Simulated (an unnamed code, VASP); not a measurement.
**Zn2SeS in two plane-wave programs**

Wanted: the spread between two codes on one cell, functional and k mesh. The structure shown is the start of the unnamed-code relaxation below; VASP solves that cell, so the two are compared at the walk's first step.

Program: the unnamed code. Level of theory: plane waves, with VASP 6.6.1 beside it; single point at PBE. Results are calculated unless marked as measured.

## (1) Set-up

The cell holds 4 atoms: 1 Se, 2 Zn and 1 S. Cell: a = 3.993 Å, b = 3.993 Å, c = 29.613 Å, α = 90.0°, β = 90.0°, γ = 90.0°. As first built, before any earlier steps moved the atoms (in the runner's words): the Se of the upper face replaced by S in a single layer of ZnSe. Vacuum lies along c. The height across the vacuum is the one that the program set for its solve, not the one typed.

## (2) the unnamed code: relaxation, PBE

The unnamed code runs on its default PAW (the set named soft_2) files.

The two programs are compared at the cell with which this relaxation starts, whose forces are those of its first step.

input.yaml reads:

```yaml
crystal:
  lattice:
    - [3.99312767, 0.0, 0.0]
    - [0.0, 3.99312767, 0.0]
    - [0.0, 0.0, 18.9900116]
  atoms:
    - { symbol: Se, position: [0.0, 0.0, 0.42346997] }
    - { symbol: Zn, position: [0.0, 0.5, 0.5] }
    - { symbol: Zn, position: [0.5, 0.0, 0.5] }
    - { symbol: S, position: [0.5, 0.5, 0.57653003] }
  periodic: [true, true, false]
kpoints:
  mp_grid: { grid: [7, 7, 1] }
scf:
  occupations: { method: fermi_dirac, width: 0.05 }
hamiltonian:
  xc: pbe
  pseudopotentials: { kind: paw }
output:
  forces: true
  stress: true
relax:
  f_tol: 0.02
  max_steps: 50
  cell: {}
```

On the command line:

```console
$ dft run input.yaml --threads 4 --pin off --max-ram 8192MiB --backend cpu --events-out ev --progress --plain --runs-dir out
```

Numbers of over 12 decimals in the logs are rounded to 6 here.

The log of the run:

```text
Warning: crystal.periodic: the lattice vector that does not repeat stood 0.000° off the slab's normal, 18.990 Å along it as the deck builds it. The run solves the slab on a vector along the normal, 29.613 Å long, with every atom where it was (on the deck's vector they left 16.08 Å outside them, and the widest stretch free of ions among them is 1.45 Å). A fractional position that the run reports is one of the run's ce [...]
crystal.periodic: the lattice vector that does not repeat stood 0.000° off the slab's normal, 18.990 Å along it as the deck builds it. The run solves the slab on a vector along the normal, 29.613 Å long, with every atom where it was (on the deck's vector they left 16.08 Å outside them, and the widest stretch free of ions among them is 1.45 Å). A fractional position that the run reports is one of the run's cell, which [...]
Engine: dft, x86_64-unknown-linux-gnu
Pseudopotentials: kind: paw
Pseudopotential: Se, paw, valence charge 16, recommended cutoff 420 eV (normal), Se.paw
Pseudopotential: Zn, paw, valence charge 12, recommended cutoff 420 eV (normal), Zn.paw
Pseudopotential: S, paw, valence charge 6, recommended cutoff 420 eV (normal), S.paw
Functional definition: PBE
  parameter kappa = 0.804
  parameter beta = 0.066725
  exchange = pbe_x(kappa = kappa, mu = beta*pi^2/3)
  correlation = pbe_c(beta = beta)
Crystal: 4 atoms, lattice volume = 472.185 Å³
Basis set: ecut = 420 eV, 9219 PW (Γ), exchange–correlation on 54×54×400 points (8 copies of the dense FFT grid, shifted against one another)
Bands: 28, of which v1, the nominal top of the filled ones, is band 23 counted from 1 (22 counted from 0)
Symmetry: 8 space group operations
Space group: P4mm (ITA 99), of the structure as read, at distance tolerance 7.8e-5 Å
k-points: 10 of 49
Non-local potential: Se, projectors of the file, l = 0: 2, l = 1: 2, l = 2: 3, l = 3: 1
Non-local potential: Zn, projectors of the file, l = 0: 2, l = 1: 2, l = 2: 3, l = 3: 1
Non-local potential: S, projectors of the file, l = 0: 2, l = 1: 2, l = 2: 2
PAW form: soft (Blöchl's): semilocal exchange-correlation on the pseudo side does not see the compensation charge
PAW one-centre angular grid: Se, 590 points (default); XC on 64 Gauss nodes
PAW one-centre angular grid: Zn, 590 points (default); XC on 64 Gauss nodes
PAW one-centre angular grid: S, 110 points (default); XC on 64 Gauss nodes
Initial density: superposition of atomic densities (neutral atoms: chi_scale 0, normalization atom), corrected by the library's trained network
Initial wavefunctions: pseudopotential atomic-orbital guess
Functional: x = pbe(κ = 0.804, μ = 0.219515), c = pbe(β = 0.066725)
SCF iter   1: F=—  HF=-13011.379766 eV  |F-HF|=—  |Δ(HF+E_count)|=         —  Δρ=1.08e-3  dr2=2.41e-2  ethr=1.77e-3  ⟨swp⟩=14.9  Hψ=2118  notcnv=0
[...]
SCF 2 converged in 7 iterations: F = -13011.445551 eV  dr2 = 1.59e-7
relax step   2: F+E_penalty+E_count = -13011.44555128 eV  Δ(F+E_penalty+E_count) = -6.911e-2 eV  max|allowed force component| = 1.953e-1 eV/Å  Δτ_max = 0.0545 Å  P = +0.257 N/m  Ω = 479.303 Å³  energy of the carried Pulay correction = -5.021e-4 eV  fix = [c, alpha, beta]  reactions: c +0.000 N/m  (7 SCF iters, dr2 threshold 4.00e-7 eV, accepted)
[...]
relax step   3: F+E_penalty+E_count = -13011.45047926 eV  Δ(F+E_penalty+E_count) = -4.928e-3 eV  max|allowed force component| = 1.174e-2 eV/Å  Δτ_max = 0.0228 Å  P = +0.127 N/m  Ω = 483.360 Å³  energy of the carried Pulay correction = -7.849e-4 eV  fix = [c, alpha, beta]  reactions: c +0.000 N/m  (6 SCF iters, dr2 threshold 4.00e-7 eV, accepted)
[...]
relax step   4: F+E_penalty+E_count = -13011.45057635 eV  Δ(F+E_penalty+E_count) = -9.710e-5 eV  max|allowed force component| = 1.939e-2 eV/Å  Δτ_max = 0.0007 Å  P = +0.010 N/m  Ω = 484.692 Å³  energy of the carried Pulay correction = -8.773e-4 eV  fix = [c, alpha, beta]  reactions: c +0.000 N/m  (6 SCF iters, dr2 threshold 2.44e-8 eV, accepted)
[...]
relax step   5: F+E_penalty+E_count = -13011.45149256 eV  Δ(F+E_penalty+E_count) = -9.162e-4 eV  max|allowed force component| = 1.980e-2 eV/Å  Δτ_max = 0.0000 Å  P = +0.011 N/m  Ω = 484.692 Å³  fix = [c, alpha, beta]  reactions: c +0.000 N/m  stress off target by 1.15e-2 N/m on what of the cell is left free  SCF on the basis re-selected at this cell (its energy is not comparable with the rows above)  (9 SCF iters)
basis re-selected at this cell: Δ(F+E_penalty+E_count) = -9.162e-4 eV, ΔP = +0.001 N/m vs the last step (what re-selecting the basis moved, of the pressure what is left beyond the Pulay correction that the steps carried, after the strain that the cell walked since its last selection, with what the two solves' SCF thresholds leave and, on support functions, any second-order correction that the steps lacked; it is no measure of the basis error at this ecutwfc). The dense FFT grid was sized anew with the basis: this SCF ran on 30×30×200 points, the steps before it on 27×27×200, so part of this shift can come from that change (see relax.cell in the input reference). [rest of the remark cut]
SCF converged after 9 iterations
Free energy (F): -13011.451493 eV
Harris-Foulkes:  -13011.451493 eV  (|F-HF|=6.95e-9)
Internal energy: -13011.451493 eV  (E = F + TS)
E sigma→0 (E₀):  -13011.451493 eV
Fermi energy:    -5.012002 eV
--- Per-component energies (eV) ---
  E_band       = -946.835393
  E_kinetic    = 485.606155
  E_local      = -78777.154743  (includes V_loc(G=0)·N_el)
  E_nonlocal   = 662.949533
  E_hartree    = 38776.315273
  E_xc         = -474.437750
  E_vxc        = -287.818400  (∫ρ·V_xc dr)
  E_paw        = -6169.243828  (= ΣΔE_a)
  E_vpaw       = -583.046813  (= ΣTr[D̂ρ^β])
  E_aug_tail   = -0.001309  (compensation charges beyond the density's cutoff)
  E_ewald      = 32484.515176
  E_smearing   = -0.000000  (= −TS)
  E_closure    = 0.000000  (closes the sum)
  Σ components = -13011.451493   (vs F -13011.451493, Δ=0.00e0)
--- Forces (eV/Å), atoms counted from 1 ---
  atom   1  Se     0.00000000     0.00000000     0.01980133
  atom   2  Zn    -0.00000000     0.00000000    -0.00186314
  atom   3  Zn     0.00000000     0.00000000    -0.00186314
  atom   4  S     -0.00000000     0.00000000    -0.01607415
  max |Σ_I F_I| component: 9.05e-7 eV/Å
--- 2D stress c σ (N/m, compression-positive) ---
        0.011480       0.000000      -0.000000
        0.000000       0.011480       0.000000
       -0.000000       0.000000       0.000000
  P = ½ c Tr σ = 0.0115 N/m
--- Relaxed structure (4 steps of the walk, 4 accepted, 1 SCFs on fresh bases) ---
  F+E_penalty+E_count = -13011.45149256 eV   max|allowed force component| = 1.980e-2 eV/Å   (the final SCF, on the basis selected at the relaxed cell)
  cell:  # Å, volume = 484.6921 Å³
    - [4.045667, 0.0, 0]
    - [0.0, 4.045667, 0.0]
    - [0, 0.0, 29.613225]
  atoms:
    - { symbol: Se, position: [0, 0.0, 0.271199] }
    - { symbol: Zn, position: [0, 0.5, 0.322112] }
    - { symbol: Zn, position: [0.5, 0.0, 0.322112] }
    - { symbol: S, position: [0.5, 0.5, 0.367114] }
```

Wall time 11 s (4 threads of Intel Xeon Platinum 8488C (Sapphire Rapids), shared host); peak memory 0.84 GiB.

## (3) VASP: single point, PBE, start cell

The same cell, functional, mesh and smearing now go to VASP, with its own data sets.

Lines of VASP's logs that name or quote its potential files are left out.

INCAR reads:

```
SYSTEM = Zn2SeS
PREC = Accurate
ENCUT = 400
EDIFF = 1E-06
NELM = 120
ISMEAR = -1
SIGMA = 0.05
LREAL = .FALSE.
ALGO = Normal
GGA = PE
NBANDS = 24
LORBIT = 11
LWAVE = .FALSE.
LCHARG = .FALSE.
ISIF = 2
LDIPOL = .TRUE.
IDIPOL = 3
DIPOL = 0.5 0.5 0.321
LVHAR = .TRUE.
LASPH = .TRUE.
GGA_COMPAT = .FALSE.
EFERMI = MIDGAP
NELMDL = -8
KPAR = 2
```

POSCAR reads:

```
Zn2SeS
1.0
    3.9931280000      0.0000000000      0.0000000000
    0.0000000000      3.9931280000      0.0000000000
    0.0000000000      0.0000000000     29.6132250000
Se Zn S
1 2 1
Direct
    0.0000000000      0.0000000000      0.2715577246
    0.0000000000      0.5000000000      0.3206339735
    0.5000000000      0.0000000000      0.3206339735
    0.5000000000      0.5000000000      0.3697102224
```

KPOINTS reads:

```
Automatic mesh
0
Gamma
7 7 1
0 0 0
```

The projector-augmented-wave data sets are Se, Zn and S (PBE family, release 64).

On the command line:

```console
$ mpirun -np 2 vasp_std
```

The log of the run:

```text
[banner, memory and clock lines left out]
running    2 mpi-ranks, on    1 nodes
 distrk:  each k-point on    1 cores,    2 groups
 distr:  one band on    1 cores,    1 groups

 POSCAR found type information on POSCAR SeZnS
 POSCAR found :  3 types and       4 ions
 LDA part: xc-table for (Slater+PW92), standard interpolation
 POSCAR, INCAR and KPOINTS ok, starting setup
 FFT: planning ... GRIDC
 FFT: planning ... GRID_SOFT
 FFT: planning ... GRID
 WAVECAR not read
 entering main loop
       N       E                     dE             d eps       ncg     rms          rms(c)
DAV:   1     0.190778302055E+03    0.19078E+03   -0.11851E+04   520   0.919E+02
DAV:   2     0.121667531056E+02   -0.17861E+03   -0.17491E+03   608   0.230E+02
DAV:   3    -0.120373390454E+02   -0.24204E+02   -0.24047E+02   552   0.794E+01
DAV:   4    -0.128265542701E+02   -0.78922E+00   -0.78737E+00   600   0.160E+01
DAV:   5    -0.128441132119E+02   -0.17559E-01   -0.17557E-01   600   0.233E+00
DAV:   6    -0.128447806027E+02   -0.66739E-03   -0.66644E-03   632   0.470E-01
DAV:   7    -0.128448189760E+02   -0.38373E-04   -0.38373E-04   664   0.111E-01
DAV:   8    -0.128448209423E+02   -0.19662E-05   -0.19661E-05   616   0.225E-02    0.862E+00
DAV:   9    -0.119942720643E+02    0.85055E+00   -0.22267E+00   744   0.391E+01    0.721E+00
DAV:  10    -0.120017333327E+02   -0.74613E-02   -0.10822E+00   584   0.698E+00    0.264E+00
DAV:  11    -0.119956787746E+02    0.60546E-02   -0.42951E-02   720   0.146E+00    0.455E-01
DAV:  12    -0.119951005629E+02    0.57821E-03   -0.13616E-02   640   0.130E+00    0.161E-01
DAV:  13    -0.119953274030E+02   -0.22684E-03   -0.12467E-03   592   0.284E-01    0.114E-01
DAV:  14    -0.119956029917E+02   -0.27559E-03   -0.20431E-04   616   0.869E-02    0.560E-02
DAV:  15    -0.119958188921E+02   -0.21590E-03   -0.11358E-04   608   0.787E-02    0.138E-02
DAV:  16    -0.119958685549E+02   -0.49663E-04   -0.18952E-05   680   0.618E-02    0.941E-03
DAV:  17    -0.119959194847E+02   -0.50930E-04   -0.50796E-06   512   0.118E-02    0.572E-03
DAV:  18    -0.119959952034E+02   -0.75719E-04   -0.10752E-05   512   0.213E-02    0.280E-03
DAV:  19    -0.119960210214E+02   -0.25818E-04   -0.20880E-06   528   0.994E-03    0.188E-03
DAV:  20    -0.119960613856E+02   -0.40364E-04   -0.66577E-06   528   0.816E-03    0.184E-03
DAV:  21    -0.119960687651E+02   -0.73794E-05   -0.76733E-07   512   0.685E-03    0.894E-04
DAV:  22    -0.119960726275E+02   -0.38624E-05   -0.25987E-07   472   0.203E-03    0.460E-04
DAV:  23    -0.119960763423E+02   -0.37148E-05   -0.25994E-07   472   0.263E-03    0.707E-04
DAV:  24    -0.119960768561E+02   -0.51378E-06   -0.18401E-08   480   0.632E-04
   1 F= -.11996077E+02 E0= -.11996077E+02  d E =-.125752E-11
```

OUTCAR, selected parts (step 3):

```text
ion  position               nearest neighbor table
   1  0.000  0.000  0.272-   2 2.47   3 2.47   2 2.47   3 2.47
   2  0.000  0.500  0.321-   1 2.47   4 2.47   1 2.47   4 2.47   3 2.82   3 2.82   3 2.82   3 2.82

  LATTYP: Found a simple tetragonal cell.
 ALAT       =     3.9931280000
 C/A-ratio  =     7.4160470188

 Subroutine GETGRP returns: Found  8 space group operations
 (whereof  8 operations were pure point group operations)

The static configuration has the point symmetry C_4v.

 Found     10 irreducible k-points:

   k-points           NKPTS =     10   k-points in BZ     NKDIM =     10   number of bands    NBANDS=     24

   dimension x,y,z NGX =    28 NGY =   28 NGZ =  196
   dimension x,y,z NGXF=    56 NGYF=   56 NGZF=  392

   ENCUT  =  400.0 eV  29.40 Ry    5.42 a.u.   6.51  6.51 48.29*2*pi/ulx,y,z

   NELECT =      36.0000    total number of electrons

 k-points in reciprocal lattice and weights: Automatic mesh
   0.00000000  0.00000000  0.00000000       0.020
   0.14285714  0.00000000  0.00000000       0.082
   0.28571429  0.00000000  0.00000000       0.082
   0.42857143  0.00000000  0.00000000       0.082
   0.14285714  0.14285714  0.00000000       0.082
   0.28571429  0.14285714  0.00000000       0.163
   0.42857143  0.14285714  0.00000000       0.163
   0.28571429  0.28571429  0.00000000       0.082
   0.42857143  0.28571429  0.00000000       0.163
   0.42857143  0.42857143  0.00000000       0.082

 dipolmoment           0.000000      0.000000      0.056556 electrons x Angstroem

 average (electrostatic) potential at core
       1 -62.1752       2 -43.4286       3 -43.4286       4 -95.1804

 E-fermi :  -3.5306

 k-point     1 :       0.0000    0.0000    0.0000
  band No.  band energies     occupation
    ...
     14      -6.8321      2.00000
     15      -6.8321      2.00000
     16      -5.3042      2.00000
     17      -4.8429      2.00000
     18      -4.8429      2.00000
     19      -2.2183      0.00000
     20      -1.9989      0.00000
     21      -1.2895      0.00000
     22       0.8151      0.00000
     23       1.1262      0.00000
    ...

 k-point     2 :       0.1429    0.0000    0.0000
  band No.  band energies     occupation
    ...
     14      -7.5920      2.00000
     15      -6.6639      2.00000
     16      -5.3156      2.00000
     17      -5.2736      2.00000
     18      -4.8699      2.00000
     19      -1.8721      0.00000
     20      -1.5626      0.00000
     21      -0.5419      0.00000
     22       0.7467      0.00000
     23       1.3131      0.00000
    ...

 k-point     3 :       0.2857    0.0000    0.0000
  band No.  band energies     occupation
    ...
     14      -8.7025      2.00000
     15      -6.2351      2.00000
     16      -5.8787      2.00000
     17      -5.3846      2.00000
     18      -4.9846      2.00000
     19      -1.6854      0.00000
     20      -1.1085      0.00000
     21       0.4509      0.00000
     22       1.4556      0.00000
     23       1.7517      0.00000
    ...

  Total        0.6257440      0.6257440     -0.2024657      0.0000000      0.0000000     -0.0000000
  in kB        2.1232204      2.1232204     -0.6869891      0.0000000      0.0000000     -0.0000000
  external PRESSURE =       1.1864839 kB  Pullay stress =       0.0000000 kB

  energy-cutoff  :      400.00
  volume of cell :      472.18
      direct lattice vectors                 reciprocal lattice vectors
     3.993128000  0.000000000  0.000000000     0.250430239  0.000000000  0.000000000
     0.000000000  3.993128000  0.000000000     0.000000000  0.250430239  0.000000000
     0.000000000  0.000000000 29.613225000     0.000000000  0.000000000  0.033768696

 POSITION                                       TOTAL-FORCE (eV/Angst)
 -----------------------------------------------------------------------------------
      0.00000      0.00000      8.04170         0.000000      0.000000     -0.741868
      0.00000      1.99656      9.49501        -0.000000      0.000000      0.764983
      1.99656      0.00000      9.49501         0.000000      0.000000      0.764983
      1.99656      1.99656     10.94831         0.000000     -0.000000     -0.788099
 -----------------------------------------------------------------------------------
    total drift:                                0.000000      0.000000     -0.001386

  FREE ENERGIE OF THE ION-ELECTRON SYSTEM (eV)
  ---------------------------------------------------
  free  energy   TOTEN  =       -11.9960768561 eV

  energy  without entropy=      -11.9960768561  energy(sigma->0) =      -11.99607686

 vacuum level on the upper side and lower side of the slab         1.728         1.087

 total charge
# of ion       s       p       d       tot
------------------------------------------
    1        1.465   2.371   0.034   3.871
    2        0.510   0.452   9.796  10.758
    3        0.510   0.452   9.796  10.758
    4        1.352   2.316   0.000   3.668
--------------------------------------------------
tot          3.837   5.591  19.627  29.055

[... 3 further parts left out ...]
```

## (4) Comparison

Known differences besides the potentials themselves: the unnamed code cuts the interaction across the vacuum, VASP repeats the sheet with a dipole correction; the data sets hold 46 valence electrons in the unnamed code (on its default PAW (the set named soft_2) files) and 36 in VASP; the cutoff is 420 eV in the unnamed code and 400 eV in VASP. Total energies have different zeros and are not compared.

Forces (eV/Å; atoms numbered as in POSCAR):

```tsv
atom	unnamed code x, y, z	VASP x, y, z
Se1	0.000, 0.000, -0.687	0.000, 0.000, -0.742
Zn2	0.000, 0.000, 0.747	0.000, 0.000, 0.765
Zn3	0.000, 0.000, 0.747	0.000, 0.000, 0.765
S4	0.000, 0.000, -0.806	0.000, 0.000, -0.788
```

The forces differ by 18 meV/Å r.m.s., which is 4.1 % of the r.m.s. force of 0.442 eV/Å (both taken over all components). With vacuum in the cell, a pressure given here is an average over mostly empty space and none of the material.

## (5) Results

```
r.m.s. force difference (single point, PBE, start cell) : 4.1 % of the r.m.s. force
```

What this shows: The r.m.s. force difference is 4.1 % of the r.m.s. force (single point, PBE, start cell), beyond the 3 % picked in this series as the mark of a large difference. The data sets hold unlike numbers of valence electrons (46 in the unnamed code and 36 in VASP), so part of the differences comes from the potentials. What causes the difference of the single point, PBE, start cell pair stays open here. 2 further runs of this series are not shown here. How closely two codes agree says nothing of how well the functional describes the real material.

[Lines on the potential files, build, host, timing and source positions are cut from VASP's logs without a mark.]

[Logs are printed without paths, hosts, clocks, repeated set-up lines and the standing remarks that a program may print on its own settings, such as how far it seeks lower states.]

[Hosts, paths, dates, database ids (printed as entryN), source tags and the programs' standing remarks are cut or masked in the printed files.]
